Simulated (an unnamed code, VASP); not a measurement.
# How long does G₀W₀+BSE@PBE take for CdSe?

The system is a crystal of composition CdSe. A run at the G₀W₀+BSE@PBE level (2 atoms, 5×5×5 k mesh) finished in 39 min in VASP, with 1 MPI rank on an AMD EPYC 7571.

Cell: 2 atoms, space group F-43m, edges of 4.342 Å, angles of 60°, 28.94 Å³ per atom. Single points, run with VASP 6.6.1. Settings: no spin polarisation.

| Method | Basis | k mesh | Gap (eV) | Lowest direct exciton (eV) | Pressure (GPa) | Correlation energy (eV/atom) | Wall time | Hardware | Notes |
| --- | --- | --- | --- | --- | --- | --- | --- | --- | --- |
| PBE | PAW (Cd, Se), 520 eV | 8×8×8 | 0.55 | – | 1.6 | – | 20 s | 1 MPI rank, Intel Xeon Platinum 8259CL (Cascade Lake) |  |
| PBEsol | PAW (Cd, Se), 520 eV | 8×8×8 | 0.43 | – | −1.1 | – | 20 s | 1 MPI rank, Intel Xeon Platinum 8259CL (Cascade Lake) | also field gradients |
| r²SCAN | PAW (Cd, Se), 520 eV | 8×8×8 | 1.02 | – | 0.1 | – | 78 s | 1 MPI rank, Intel Xeon Platinum 8259CL (Cascade Lake) | also field gradients |
| HF | PAW (Cd, Se), 520 eV | 4×4×4 | 7.71 | – | 3.8 | – | 14 min | 1 MPI rank, AMD EPYC 9R45 (Zen 5) |  |
| B3LYP | PAW (Cd, Se), 400 eV | 4×4×4 | 1.78 | – | 2.4 | – | 7.4 min | 1 MPI rank, Intel Xeon Platinum 8259CL (Cascade Lake) |  |
| HSE06 | PAW (Cd, Se), 520 eV | 4×4×4 | 1.50 | – | 0.4 | – | 8.2 min | 1 MPI rank, AMD EPYC 9R45 (Zen 5) | also fields on a grid |
| PBE0 | PAW (Cd, Se), 520 eV | 4×4×4 | 2.18 | – | 0.2 | – | 14 min | 1 MPI rank, Intel Xeon Platinum 8259CL (Cascade Lake) |  |
| RPA@PBE | PAW (Cd_GW, Se_GW), 350 eV | 4×4×4 | – | – | – | −11.838 | 27 min | 1 MPI rank, Intel Xeon Platinum 8259CL (Cascade Lake) | response to 200 eV, extrapolated; PRECFOCK = Fast |
| G₀W₀@PBE | PAW (Cd_GW, Se_GW), 300 eV | 3×3×3 | 1.12 | – | – | – | 67 s | 4 MPI ranks, Intel Xeon Platinum 8259CL (Cascade Lake) | 564 bands; screening to 200 eV; PRECFOCK = Fast |
| QSGW₀@PBE | PAW (Cd_GW, Se_GW), 300 eV | 4×4×4 | 1.45 | – | – | – | 6.5 min | 4 MPI ranks, Intel Xeon Platinum 8488C (Sapphire Rapids) | 200 bands; screening to 130 eV; 4 iterations; PRECFOCK = Fast |
| evGW₀@B3LYP | PAW (Cd_GW, Se_GW), 300 eV | 4×4×4 | 1.83 | – | – | – | 10 min | 4 MPI ranks, Intel Xeon Platinum 8488C (Sapphire Rapids) | 204 bands; screening to 130 eV; 4 iterations; PRECFOCK = Fast |
| G₀W₀+BSE@PBE | PAW (Cd_GW, Se_GW), 500 eV | 5×5×5 | 1.16 | 1.08 | – | – | 39 min | 1 MPI rank, AMD EPYC 7571 | 203 bands; screening to 100 eV; BSE over 3 filled and 4 empty bands; PRECFOCK = Fast in GW |

On like hardware and at like settings, r²SCAN took about 3.9 times as long as PBEsol. No ratio to PBEsol is drawn for the other higher levels, since the runs differ in hardware or settings. The gap is 0.47 eV wider with r²SCAN than with PBE. The 1.12 eV of G₀W₀@PBE is a quasiparticle gap; its starting point has 0.49 eV. The exciton of G₀W₀+BSE@PBE is to be compared with that run's direct quasiparticle gap of 1.16 eV. The times of r²SCAN, HF, B3LYP, HSE06 and PBE0 include a first step with PBE, which took 12 s, 5.6 s, 7.8 s, 6.3 s and 8.0 s. Of the 39 min for G₀W₀+BSE@PBE, the GW step itself took 33 min and the BSE step took 2.7 min.

The starting cell is the same as above. Relaxations of cell and atoms, run with the unnamed code. Settings: no spin polarisation.

| Method | Basis | k mesh | Relaxed volume (Å³/atom) | Gap (eV) | Hardware |
| --- | --- | --- | --- | --- | --- |
| PBE | PAW, 420 eV | 8×8×8 | 29.75 | 0.49 | 2 threads, Intel Xeon at 2.5 GHz (Skylake/Cascade Lake) |
| r²SCAN | PAW (an earlier set), 500 eV | 8×8×8 | 28.84 | 1.03 | 2 threads, AMD EPYC 7R43 (Zen 3) |
| HF | PAW, 420 eV | 4×4×4 | 31.30 | 7.29 | 2 threads, Intel Xeon at 2.7 GHz |
| HSE06 | PAW, 420 eV | 4×4×4 | 29.08 | 1.48 | 2 threads, Intel Xeon at 2.7 GHz |

No ratio to PBE is drawn for r²SCAN or HSE06, since the runs differ in hardware and settings.

Another cell: 2 atoms, space group F-43m, edges of 4.338 Å, angles of 60°, 28.87 Å³ per atom. Single points, run with the unnamed code.

| Method | Basis | k mesh | Gap (eV) | Pressure (GPa) | Hardware | Notes |
| --- | --- | --- | --- | --- | --- | --- |
| PBE | PAW, 420 eV | 8×8×8 | 0.56 | 1.4 | 2 threads, AMD EPYC 7R13 (Zen 3) | no spin polarisation; also forces, stress, bands on a path and fields on a grid |
| r²SCAN+SOC | fully relativistic PAW, 500 eV | 8×8×8 | 0.92 | −0.1 | 1 × NVIDIA H100 + 2 threads, AMD EPYC 7R13 (Zen 3) | noncollinear spin; also forces, stress, bands on a path and fields on a grid |
| HSE06 | PAW, 420 eV | 6×6×6 | 1.48 | 0.2 | 1 × NVIDIA H100 + 2 threads, AMD EPYC 7R13 (Zen 3) | no spin polarisation; also forces, stress and bands on a path |
| G₀W₀@PBE | PAW, 420 eV | 6×6×6 | 1.28 | – | 1 × NVIDIA H100 + 2 threads, AMD EPYC 7R13 (Zen 3) | 316 empty bands; screening to 180 eV; plasmon pole; no spin polarisation |

No ratio to PBE is drawn for r²SCAN+SOC, HSE06 or G₀W₀@PBE, since the runs differ in hardware and settings. The 1.28 eV of G₀W₀@PBE is a quasiparticle gap; its starting point has 0.55 eV.

Each step of the G₀W₀+BSE@PBE run was launched with `mpirun -np 1 vasp_std > vasp.out`.

Times are wall-clock times, each measured once on a shared host, where other jobs can slow it. Gaps are read on the k mesh, which can miss the band edges. The results hold for the settings shown, and need not be converged.

A second look at the settings:

There is a warning in the output of one of the VASP runs behind these results (CdSe, GW on PBE, 4×4×4 mesh):

```
Automatic setting of frequency mesh for GW failed. Frequency mesh
properly not suitable for determining QP energies. Consider
increasing number of kpoints.
```

The frequency grid, with NOMEGA = 96 and OMEGAMAX = 30, is too coarse for a Kohn–Sham gap of 0.52 eV. The warning speaks of k-points, but it appears when OMEGAMAX/NOMEGA is more than about half the Kohn–Sham gap, and a denser frequency grid ends it on the same k mesh.

So the calculation was run again with this line in the INCAR, all else as before:

```
NOMEGA = 192
```

The warning no longer appears. A third run, with NOMEGA = 288, tests whether that is enough.

|  | first run | second run | third run |
| --- | --- | --- | --- |
| quasiparticle gap (eV) | 1.45 | 1.39 | 1.37 |

The coarse grid made the gap 0.06 eV wider than the second run's. Refining further moves it by only 0.02 eV, so about 1.37 eV is the value to keep from these settings. The k mesh, the bands and the response cutoff are unchanged, so this says nothing about their convergence.

All runs used VASP 6.6.1, the later ones in a build with local bug fixes that don't change this comparison. The second took 18 min on one core of an Intel Xeon 6975P-C, on a shared host.

One of the unnamed-code runs was launched with `dft run input.yaml --threads 2 --pin off --max-ram 5632MiB --backend cpu --events-out ev --progress --plain --runs-dir out`.
